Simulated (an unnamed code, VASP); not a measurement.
# Cross-check of Pb (Pb(111) film of 2 layers) between VASP and the unnamed code

One calculation is typed for both programs; each brings its own data sets. How far apart do they land? Of the first pair: The structure shown is the start of the unnamed-code relaxation below; VASP solves that cell, so the two are compared at the walk's first step.

Program: the unnamed code. Level of theory: plane waves, with VASP 6.6.1 beside it; PBE. Results are calculated unless marked as measured.

**1. The starting structure**

The cell holds 2 atoms: 2 Pb. Cell: a = 3.500 Å, b = 3.500 Å, c = 29.516 Å, α = 90.0°, β = 90.0°, γ = 120.0°. It derives from Pb. Vacuum lies along c. The height across the vacuum is the one that the program set for its solve, not the one typed.

**2. The unnamed code: relaxation, PBE**

The unnamed code runs on its default PAW (the set named soft_2) files.

The two programs are compared at the cell with which this relaxation starts, whose forces are those of its first step.

Input file input.yaml:

```yaml
crystal:
  lattice:
    - [3.50018, 0.0, 0.0]
    - [-1.75009, 3.03124, 0.0]
    - [0.0, 0.0, 13.85788]
  atoms:
    - { symbol: Pb, position: [0.0, 0.0, 0.39688599] }
    - { symbol: Pb, position: [0.33333333, 0.66666667, 0.60311401] }
  periodic: [true, true, false]
kpoints:
  mp_grid: { grid: [9, 9, 1] }
hamiltonian:
  xc: pbe
scf:
  occupations: { method: gaussian, width: 0.1 }
output:
  forces: true
  stress: true
  eigenvalues: true
  write_density: true
  write_potential: true
  elf: true
  volumetric_format: npy
relax:
  adjacent_minimum: "off"
  f_tol: 0.005
  max_steps: 80
  cell: { stress_2d_tol: 0.02 }
```

The run is started by

```bash
> dft run input.yaml --threads 4 --pin off --max-ram 16384MiB --backend cpu --events-out ev --progress --plain --runs-dir out
```

Some long numbers in the logs are rounded to 6 decimals here.

The program printed:

```text
Warning: crystal.periodic: the lattice vector that does not repeat stood 0.000° off the slab's normal, 13.858 Å along it as the deck builds it. The run solves the slab on a vector along the normal, 29.516 Å long, with every atom where it was (on the deck's vector they left 11.00 Å outside them, and the widest stretch free of ions among them is 2.86 Å). A fractional position that the run reports is one of the run's ce [...]
crystal.periodic: the lattice vector that does not repeat stood 0.000° off the slab's normal, 13.858 Å along it as the deck builds it. The run solves the slab on a vector along the normal, 29.516 Å long, with every atom where it was (on the deck's vector they left 11.00 Å outside them, and the widest stretch free of ions among them is 2.86 Å). A fractional position that the run reports is one of the run's cell, which [...]
Engine: dft, aarch64-unknown-linux-gnu
Pseudopotentials: kind: paw
Pseudopotential: Pb, paw, valence charge 14, recommended cutoff 420 eV (normal), Pb.paw
Functional definition: PBE
  parameter kappa = 0.804
  parameter beta = 0.066725
  exchange = pbe_x(kappa = kappa, mu = beta*pi^2/3)
  correlation = pbe_c(beta = beta)
Crystal: 2 atoms, lattice volume = 313.159 Å³
Basis set: ecut = 420 eV, 6117 PW (Γ), exchange–correlation on 48×48×400 points (8 copies of the dense FFT grid, shifted against one another)
Bands: 18, of which v1, the nominal top of the filled ones, is band 14 counted from 1 (13 counted from 0)
Symmetry: 12 space group operations
Space group: P-3m1 (ITA 164), of the structure as read, at distance tolerance 6.8e-5 Å
k-points: 12 of 81
Non-local potential: Pb, projectors of the file, l = 0: 2, l = 1: 2, l = 2: 2, l = 3: 2
PAW form: soft (Blöchl's): semilocal exchange-correlation on the pseudo side does not see the compensation charge
PAW one-centre angular grid: Pb, 590 points (default); XC on 64 Gauss nodes
Initial density: superposition of atomic densities (neutral atoms: chi_scale 0, normalization atom), corrected by the library's trained network
Initial wavefunctions: pseudopotential atomic-orbital guess
Functional: x = pbe(κ = 0.804, μ = 0.219515), c = pbe(β = 0.066725)
SCF iter   1: F=—  HF=-23812.523799 eV  |F-HF|=—  |Δ(HF+E_count)|=         —  Δρ=5.52e-4  dr2=1.73e-3  ethr=1.77e-3  ⟨swp⟩=10.7  Hψ=1665  notcnv=0
preconditioner: auto → LDOS  [insulator: Δε(μ)=0.389 eV  Ē_g=16.014 eV  σ=0.100 eV  W_gap=0.51  n_scr=16 (ndim 8)  ℏωp=11.1 eV  f_vac=0.742  D(μ)=0.92/eV (n_scr^D=6)  ε∞_Penn≈1.5  β→1.0]
SCF iter   2: F=—  HF=-23812.525980 eV  |F-HF|=—  |Δ(HF+E_count)|=   2.18e-3  Δρ=1.63e-4  dr2=2.27e-4  ethr=6.17e-6  ⟨swp⟩=3.9  Hψ=682  notcnv=0  defer=4
SCF iter   3: F=—  HF=-23812.525989 eV  |F-HF|=—  |Δ(HF+E_count)|=   8.36e-6  Δρ=1.49e-4  dr2=9.68e-5  ethr=8.12e-7  ⟨swp⟩=2.9  Hψ=423  notcnv=0  defer=4
SCF iter   4: F=—  HF=-23812.525950 eV  |F-HF|=—  |Δ(HF+E_count)|=   3.87e-5  Δρ=2.86e-5  dr2=7.34e-6  ethr=3.46e-7  ⟨swp⟩=3.0  Hψ=467  notcnv=0  defer=4
[...]
SCF iter   3: F=—  HF=-23812.594431 eV  |F-HF|=—  |Δ(HF+E_count)|=   3.57e-7  Δρ=5.10e-6  dr2=1.54e-7  ethr=1.44e-9  ⟨swp⟩=3.1  Hψ=449  notcnv=0
iter 4 did not close the SCF: its close was put off until two iterations running show no level that it waits for move by more than its bar (scf_convergence_deferred on its scf_iter line)
SCF iter   4: F=-23812.594431 eV  HF=-23812.594431 eV  |F-HF|=7.83e-9  |Δ(HF+E_count)|=   2.20e-8  Δρ=1.24e-6  dr2=8.58e-9  ethr=3.26e-11  ⟨swp⟩=14.3  Hψ=2458  notcnv=0
iter 5 did not close the SCF: its close was put off until two iterations running show no level that it waits for move by more than its bar (scf_convergence_deferred on its scf_iter line)
SCF iter   5: F=-23812.594431 eV  HF=-23812.594431 eV  |F-HF|=1.86e-9  |Δ(HF+E_count)|=   8.79e-9  Δρ=3.79e-7  dr2=8.16e-10  ethr=3.07e-11  ⟨swp⟩=9.2  Hψ=1715  notcnv=0
SCF iter   6: F=-23812.594431 eV  HF=-23812.594431 eV  |F-HF|=3.49e-10  |Δ(HF+E_count)|=   1.86e-9  Δρ=7.71e-8  dr2=2.41e-11  ethr=2.92e-12  ⟨swp⟩=8.2  Hψ=1619  notcnv=0
SCF 6 converged in 6 iterations: F = -23812.594431 eV  dr2 = 2.41e-11
relax step   6: F+E_penalty+E_count = -23812.59443092 eV  Δ(F+E_penalty+E_count) = -1.996e-5 eV  max|allowed force component| = 4.243e-5 eV/Å  Δτ_max = 0.0018 Å  P = -0.000 N/m  Ω = 318.795 Å³  energy of the carried Pulay correction = -1.521e-4 eV  fix = [c, alpha, beta]  reactions: c -0.000 N/m  (6 SCF iters, dr2 threshold 9.11e-9 eV, accepted)
Initial wavefunctions: pseudopotential atomic-orbital guess (no wavefunctions were taken with the density)
iter 1 solved again at ethr=4.44e-7 eV; its pass at ethr=3.10e-3 eV (dr2=1.24e-4 eV) is discarded
SCF iter   1: F=—  HF=-23812.594531 eV  |F-HF|=—  |Δ(HF+E_count)|=         —  Δρ=1.52e-5  dr2=1.11e-7  ethr=4.44e-7  ⟨swp⟩=5.4  Hψ=2638  notcnv=0
eigensolver tolerance schedule: the retry pair's looser diagonalisation over-reported the residual by 1114.55 of it (diagonalisation noise at 0.19 of the residual, at the tolerance the schedule requests for it); recorded, not acted on — ethr = c·dr2/N_el stays at c = 1.0e-1
preconditioner: auto → LDOS  [insulator: Δε(μ)=0.130 eV  Ē_g=16.142 eV  σ=0.100 eV  W_gap=0.64  n_scr=16 (ndim 8)  ℏωp=11.0 eV  f_vac=0.750  D(μ)=0.77/eV (n_scr^D=6)  ε∞_Penn≈1.5  β→1.0]
SCF iter   2: F=—  HF=-23812.594589 eV  |F-HF|=—  |Δ(HF+E_count)|=   5.77e-5  Δρ=4.30e-6  dr2=4.20e-8  ethr=3.98e-10  ⟨swp⟩=4.5  Hψ=652  notcnv=0
SCF iter   3: F=—  HF=-23812.594588 eV  |F-HF|=—  |Δ(HF+E_count)|=   8.00e-7  Δρ=8.46e-7  dr2=1.63e-9  ethr=1.50e-10  ⟨swp⟩=2.2  Hψ=385  notcnv=0
SCF iter   4: F=—  HF=-23812.594589 eV  |F-HF|=—  |Δ(HF+E_count)|=   7.34e-7  Δρ=1.44e-7  dr2=1.02e-10  ethr=5.81e-12  ⟨swp⟩=3.8  Hψ=549  notcnv=0
SCF iter   5: F=—  HF=-23812.594589 eV  |F-HF|=—  |Δ(HF+E_count)|=   5.44e-8  Δρ=5.17e-8  dr2=1.07e-11  ethr=1.00e-12  ⟨swp⟩=3.2  Hψ=437  notcnv=0
iter 6 met the thresholds in force, and the SCF goes on: an eigenvalue changes by 1.71 meV, over its tolerance of 1.00 meV (output.eigenvalues, Limitations)
SCF iter   6: F=-23812.594589 eV  HF=-23812.594589 eV  |F-HF|=9.20e-10  |Δ(HF+E_count)|=   3.03e-9  Δρ=1.35e-8  dr2=5.73e-13  ethr=1.00e-12  ⟨swp⟩=14.2  Hψ=1751  notcnv=0
SCF iter   7: F=-23812.594589 eV  HF=-23812.594589 eV  |F-HF|=1.53e-10  |Δ(HF+E_count)|=  7.64e-10  Δρ=3.04e-9  dr2=3.19e-14  ethr=1.00e-12  ⟨swp⟩=5.1  Hψ=1028  notcnv=0
SCF 7 converged in 7 iterations: F = -23812.594589 eV  dr2 = 3.19e-14
relax step   7: F+E_penalty+E_count = -23812.59458861 eV  Δ(F+E_penalty+E_count) = -1.577e-4 eV  max|allowed force component| = 4.377e-5 eV/Å  Δτ_max = 0.0000 Å  P = -0.000 N/m  Ω = 318.795 Å³  fix = [c, alpha, beta]  reactions: c -0.000 N/m  stress off target by 7.12e-7 N/m on what of the cell is left free  SCF on the basis re-selected at this cell (its energy is not comparable with the rows above)  (7 SCF iters)
basis re-selected at this cell: Δ(F+E_penalty+E_count) = -1.577e-4 eV, ΔP = +0.000 N/m vs the last step (what re-selecting the basis moved, of the pressure what is left beyond the Pulay correction that the steps carried, after the strain that the cell walked since its last selection, with what the two solves' SCF thresholds leave and, on support functions, any second-order correction that the steps lacked; it is no m [...]
WARN: The output density's exchange-correlation potential varies sharply where the density is thin. Do not read a vacuum level from v_tot or v_xc, or from such a field of the output density. On a cell that repeats whose density bears no net charge and no dipole along the vacuum's axis use v_es (v_loc + v_h of the components); under efield.dipole_correction with no amplitude use v_es + v_field, which holds any externa [...]
SCF converged after 7 iterations
an eigenvalue changed by more than its tolerance at an iteration that met the thresholds in force, so the SCF went on 1 time: the last check found none over its tolerance
Free energy (F): -23812.594589 eV
Harris-Foulkes:  -23812.594589 eV  (|F-HF|=1.53e-10)
Internal energy: -23812.590724 eV  (E = F + TS)
E sigma→0 (E₀):  -23812.592656 eV
Entropy (-TS):   -0.003865 eV (-1.932 meV/atom)
Fermi energy:    -3.793524 eV
--- Per-component energies (eV) ---
  E_band       = -481.904481
  E_kinetic    = 576.949575
  E_local      = -39916.053512  (includes V_loc(G=0)·N_el)
  E_nonlocal   = 699.076601
  E_hartree    = 19545.968586
  E_xc         = -440.580259
  E_vxc        = -263.645990  (∫ρ·V_xc dr)
  E_paw        = -20811.519024  (= ΣΔE_a)
  E_vpaw       = -670.168433  (= ΣTr[D̂ρ^β])
  E_aug_tail   = 0.000099  (compensation charges beyond the density's cutoff)
  E_ewald      = 16533.567210
  E_smearing   = -0.003865  (= −TS)
  E_closure    = -0.000000  (closes the sum)
  Σ components = -23812.594589   (vs F -23812.594589, Δ=0.00e0)
--- Forces (eV/Å), atoms counted from 1 ---
  atom   1  Pb     0.00000000     0.00000000     0.00004377
  atom   2  Pb     0.00000000    -0.00000000    -0.00004377
  max |Σ_I F_I| component: 9.25e-18 eV/Å
--- 2D stress c σ (N/m, compression-positive) ---
       -0.000001       0.000000       0.000000
       -0.000000      -0.000001       0.000000
        0.000000       0.000000      -0.000000
  P = ½ c Tr σ = -0.0000 N/m
--- Band table (eV; the first three rows and the last of 12) ---
  k-point 0: bands = [... 10 lower, -14.9350, -12.5326, -6.1510, -2.2565, -0.4020 (-0.4101°), 0.1413 (-0.0034°), 0.7517, 1.2172]
  k-point 1: bands = [... 10 lower, -14.7272, -12.3575, -5.9309, -2.1549, -0.2183 (-0.2257°), 0.0158 (0.0076°), 0.4267, 0.9347]
  k-point 2: bands = [... 10 lower, -14.1096, -11.8495, -5.3061, -3.1553, -1.3432, -0.9010 (-0.9010°), 0.2316, 0.4242]
  k-point 11: bands = [... 10 lower, -10.7850, -10.7850, -5.9103, -5.1317, -5.1317, -3.7191, -0.9533, -0.9533]
  ° read free of the cell's end (the report's vacuum.weakly_bound_levels)
--- Relaxed structure (6 steps of the walk, 6 accepted, 1 SCFs on fresh bases) ---
  F+E_penalty+E_count = -23812.59458861 eV   max|allowed force component| = 4.377e-5 eV/Å   (the final SCF, on the basis selected at the relaxed cell)
  cell:  # Å, volume = 318.7951 Å³
    - [3.531534, 0, 0]
    - [-1.765767, 3.058399, 0]
    - [0, 0, 29.515766]
  atoms:
    - { symbol: Pb, position: [3.238150502276382e-17, -2.3129646415289164e-17, 0.190195] }
    - { symbol: Pb, position: [0.333333, 0.666667, 0.279312] }
```

It took 13 s on 4 threads of Arm Neoverse V1, shared host; peak memory 0.6 GiB.

In the SCF lines HF is the Harris–Foulkes energy and dr2 the Hartree energy of the density residual, in eV; the loop may stop once dr2 is under the threshold and the program's other checks hold. Hψ counts applications of the Hamiltonian.

**3. VASP: single point, PBE, start cell, pair 1**

The same cell, functional, mesh and smearing now go to VASP, with its own data sets.

Lines of VASP's logs that name or quote its potential files are left out.

Input file INCAR:

```
SYSTEM = Pb
PREC = Accurate
ENCUT = 400
EDIFF = 1E-06
NELM = 120
ISMEAR = 0
SIGMA = 0.1
LREAL = .FALSE.
ALGO = Normal
GGA = PE
NBANDS = 20
LORBIT = 11
LWAVE = .FALSE.
LCHARG = .FALSE.
ISIF = 2
LDIPOL = .TRUE.
IDIPOL = 3
DIPOL = 0.5 0.5 0.235
LVHAR = .TRUE.
LASPH = .TRUE.
GGA_COMPAT = .FALSE.
NELMDL = -8
KPAR = 2
```

Input file POSCAR:

```
Pb
1.0
    3.5001770000      0.0000000000      0.0000000000
   -1.7500890000      3.0312420000      0.0000000000
    0.0000000000      0.0000000000     29.5157660000
Pb
2
Direct
    0.0000000000      0.0000000000      0.1863410219
    0.3333334286      0.6666666667      0.2831666981
```

Input file KPOINTS:

```
Automatic mesh
0
Gamma
9 9 1
0 0 0
```

The projector-augmented-wave data sets are Pb_d (PBE family, release 64).

The run is started by

```bash
> mpirun -np 2 vasp_std
```

The program printed:

```text
[banner, memory and clock lines left out]
running    2 mpi-ranks, on    1 nodes
 distrk:  each k-point on    1 cores,    2 groups
 distr:  one band on    1 cores,    1 groups

 POSCAR found type information on POSCAR Pb
 POSCAR found :  1 types and       2 ions
 LDA part: xc-table for (Slater+PW92), standard interpolation
 POSCAR, INCAR and KPOINTS ok, starting setup
 FFT: planning ... GRIDC
 FFT: planning ... GRID_SOFT
 FFT: planning ... GRID
 WAVECAR not read
 entering main loop
       N       E                     dE             d eps       ncg     rms          rms(c)
DAV:   1     0.253855121825E+03    0.25386E+03   -0.10374E+04   544   0.883E+02
DAV:   2     0.143345344387E+02   -0.23952E+03   -0.23505E+03   524   0.327E+02
DAV:   3    -0.621548624503E+01   -0.20550E+02   -0.20298E+02   588   0.131E+02
DAV:   4    -0.690695374597E+01   -0.69147E+00   -0.69122E+00   556   0.338E+01
DAV:   5    -0.693542158179E+01   -0.28468E-01   -0.28468E-01   652   0.543E+00
DAV:   6    -0.693637905759E+01   -0.95748E-03   -0.95747E-03   620   0.101E+00
DAV:   7    -0.693641634927E+01   -0.37292E-04   -0.37292E-04   736   0.157E-01
DAV:   8    -0.693641694936E+01   -0.60008E-06   -0.60024E-06   524   0.179E-02    0.910E-01
DAV:   9    -0.687037926101E+01    0.66038E-01   -0.76376E-02   492   0.244E+00    0.551E-01
DAV:  10    -0.683669381821E+01    0.33685E-01   -0.75357E-02   620   0.201E+00    0.225E-01
DAV:  11    -0.683036714370E+01    0.63267E-02   -0.10111E-02   592   0.790E-01    0.663E-02
DAV:  12    -0.682919457873E+01    0.11726E-02   -0.26649E-03   540   0.324E-01    0.420E-02
DAV:  13    -0.682906776949E+01    0.12681E-03   -0.51087E-04   628   0.142E-01    0.215E-02
DAV:  14    -0.682955482358E+01   -0.48705E-03   -0.21917E-04   588   0.845E-02    0.111E-02
DAV:  15    -0.682979324289E+01   -0.23842E-03   -0.47563E-05   512   0.320E-02    0.645E-03
DAV:  16    -0.682995564869E+01   -0.16241E-03   -0.16258E-05   404   0.259E-02    0.295E-03
DAV:  17    -0.683002365125E+01   -0.68003E-04   -0.62879E-06   416   0.120E-02    0.172E-03
DAV:  18    -0.683007894127E+01   -0.55290E-04   -0.57145E-06   420   0.701E-03    0.105E-03
DAV:  19    -0.683011683631E+01   -0.37895E-04   -0.24452E-06   428   0.622E-03    0.562E-04
DAV:  20    -0.683012969144E+01   -0.12855E-04   -0.38840E-07   428   0.280E-03    0.421E-04
DAV:  21    -0.683014408808E+01   -0.14397E-04   -0.86505E-07   416   0.291E-03    0.309E-04
DAV:  22    -0.683014573125E+01   -0.16432E-05   -0.44383E-08   432   0.216E-03    0.143E-04
DAV:  23    -0.683014759151E+01   -0.18603E-05   -0.54766E-08   368   0.895E-04    0.122E-04
DAV:  24    -0.683014789810E+01   -0.30659E-06   -0.12938E-08   392   0.664E-04
   1 F= -.68301479E+01 E0= -.68278007E+01  d E =-.469434E-02
```

OUTCAR, selected parts (step 3):

```text
ion  position               nearest neighbor table
   1  0.000  0.000  0.186-   2 3.50   2 3.50   2 3.50
   2  0.333  0.667  0.283-   1 3.50   1 3.50   1 3.50

  LATTYP: Found a hexagonal cell.
 ALAT       =     3.5001770000
 C/A-ratio  =     8.4326495489

 Subroutine GETGRP returns: Found 12 space group operations
 (whereof  6 operations were pure point group operations)

The static configuration has the point symmetry C_3v.
 The point group associated with its full space group is D_3d.

 Found     12 irreducible k-points:

   k-points           NKPTS =     12   k-points in BZ     NKDIM =     12   number of bands    NBANDS=     20

   dimension x,y,z NGX =    24 NGY =   24 NGZ =  196
   dimension x,y,z NGXF=    48 NGYF=   48 NGZF=  392

   ENCUT  =  400.0 eV  29.40 Ry    5.42 a.u.   5.71  5.71 48.13*2*pi/ulx,y,z

   NELECT =      28.0000    total number of electrons

 k-points in reciprocal lattice and weights: Automatic mesh
   0.00000000  0.00000000  0.00000000       0.012
   0.11111111 -0.00000000  0.00000000       0.074
   0.22222222 -0.00000000  0.00000000       0.074
   0.33333333 -0.00000000  0.00000000       0.074
   0.44444444 -0.00000000  0.00000000       0.074
   0.11111111  0.11111111  0.00000000       0.074
   0.22222222  0.11111111  0.00000000       0.148
   0.33333333  0.11111111  0.00000000       0.148
   0.44444444  0.11111111  0.00000000       0.074
   0.22222222  0.22222222  0.00000000       0.074
   0.33333333  0.22222222  0.00000000       0.148
   0.33333333  0.33333333  0.00000000       0.025

 dipolmoment           0.000000      0.000000      0.000000 electrons x Angstroem

 average (electrostatic) potential at core
       1 -98.9103       2 -98.9103

 E-fermi :  -1.5062

 k-point     1 :       0.0000    0.0000    0.0000
  band No.  band energies     occupation
    ...
      9     -18.2297      2.00000
     10     -18.2297      2.00000
     11     -12.3856      2.00000
     12     -10.6095      2.00000
     13      -4.0383      2.00000
     14      -0.4949      0.00000
     15       1.6515      0.00000
     16       2.1227      0.00000
     17       2.1878      0.00000
     18       2.8256      0.00000
    ...

 k-point     2 :       0.1111   -0.0000    0.0000
  band No.  band energies     occupation
    ...
      9     -18.2443      2.00000
     10     -18.2291      2.00000
     11     -12.1783      2.00000
     12     -10.4257      2.00000
     13      -3.8138      2.00000
     14      -0.3425      0.00000
     15       1.8427      0.00000
     16       2.2971      0.00000
     17       2.3873      0.00000
     18       2.7938      0.00000
    ...

 k-point     3 :       0.2222   -0.0000    0.0000
  band No.  band energies     occupation
    ...
      9     -18.2693      2.00000
     10     -18.2273      2.00000
     11     -11.5606      2.00000
     12      -9.8861      2.00000
     13      -3.1710      2.00000
     14      -0.5876      0.00000
     15       0.5998      0.00000
     16       1.2670      0.00000
     17       2.4923      0.00000
     18       2.9155      0.00000
    ...

  Total        0.0067016      0.0067016     -1.6036787     -0.0000000      0.0000000      0.0000000
  in kB        0.0342864      0.0342863     -8.2047106     -0.0000000      0.0000000      0.0000000
  external PRESSURE =      -2.7120460 kB  Pullay stress =       0.0000000 kB

  energy-cutoff  :      400.00
  volume of cell :      313.16
      direct lattice vectors                 reciprocal lattice vectors
     3.500177000  0.000000000  0.000000000     0.285699837  0.164948936  0.000000000
    -1.750089000  3.031242000  0.000000000     0.000000000  0.329897778  0.000000000
     0.000000000  0.000000000 29.515766000     0.000000000  0.000000000  0.033880198

 POSITION                                       TOTAL-FORCE (eV/Angst)
 -----------------------------------------------------------------------------------
      0.00000      0.00000      5.50000         0.000000      0.000000      0.548703
      0.00000      2.02083      8.35788        -0.000000      0.000000     -0.548703
 -----------------------------------------------------------------------------------
    total drift:                               -0.000249     -0.000000     -0.000018

  FREE ENERGIE OF THE ION-ELECTRON SYSTEM (eV)
  ---------------------------------------------------
  free  energy   TOTEN  =        -6.8301478981 eV

  energy  without entropy=       -6.8254535546  energy(sigma->0) =       -6.82780073

 vacuum level on the upper side and lower side of the slab         2.090         2.090

 total charge
# of ion       s       p       d       tot
------------------------------------------
    1        1.395   0.727   9.805  11.927
    2        1.395   0.727   9.805  11.927
--------------------------------------------------
tot          2.791   1.454  19.609  23.854

[... 3 further parts left out ...]
```

The run ends at a pressure of -0.27 GPa, with forces up to 0.55 eV/Å.

**4. Differences**

Known differences besides the potentials themselves: the unnamed code cuts the interaction across the vacuum, VASP repeats the sheet with a dipole correction (LDIPOL); the cutoff is 420 eV in the unnamed code and 400 eV in VASP. Total energies have different zeros and are not compared.

Forces (eV/Å; atoms numbered as in POSCAR):

| atom | unnamed code x, y, z | VASP x, y, z |
| --- | --- | --- |
| Pb1 | 0.000, 0.000, 0.550 | 0.000, 0.000, 0.549 |
| Pb2 | 0.000, 0.000, -0.550 | 0.000, 0.000, -0.549 |

The forces differ by 0.9 meV/Å r.m.s., which is 0.3 % of the r.m.s. force of 0.317 eV/Å (both taken over all components). Where the cell holds vacuum, a pressure given here is an average over it and none of the material.

**5. The unnamed code: relaxation, PBE**

This run makes the geometry at which the two programs are then compared.

The structure compared here is the end of the unnamed-code relaxation.

This is the run of step 2 again, met here at its other cell.

[end of part 1 of 2]

[Lines on the potential files, build, host, timing and source positions are cut from VASP's logs without a mark.]

[Logs are printed without paths, hosts, clocks, repeated set-up lines and the standing remarks that a program may print on its own settings, such as how far it seeks lower states.]

[Hosts, paths, dates, database ids (printed as entryN), source tags and the programs' standing remarks are cut or masked in the printed files.]
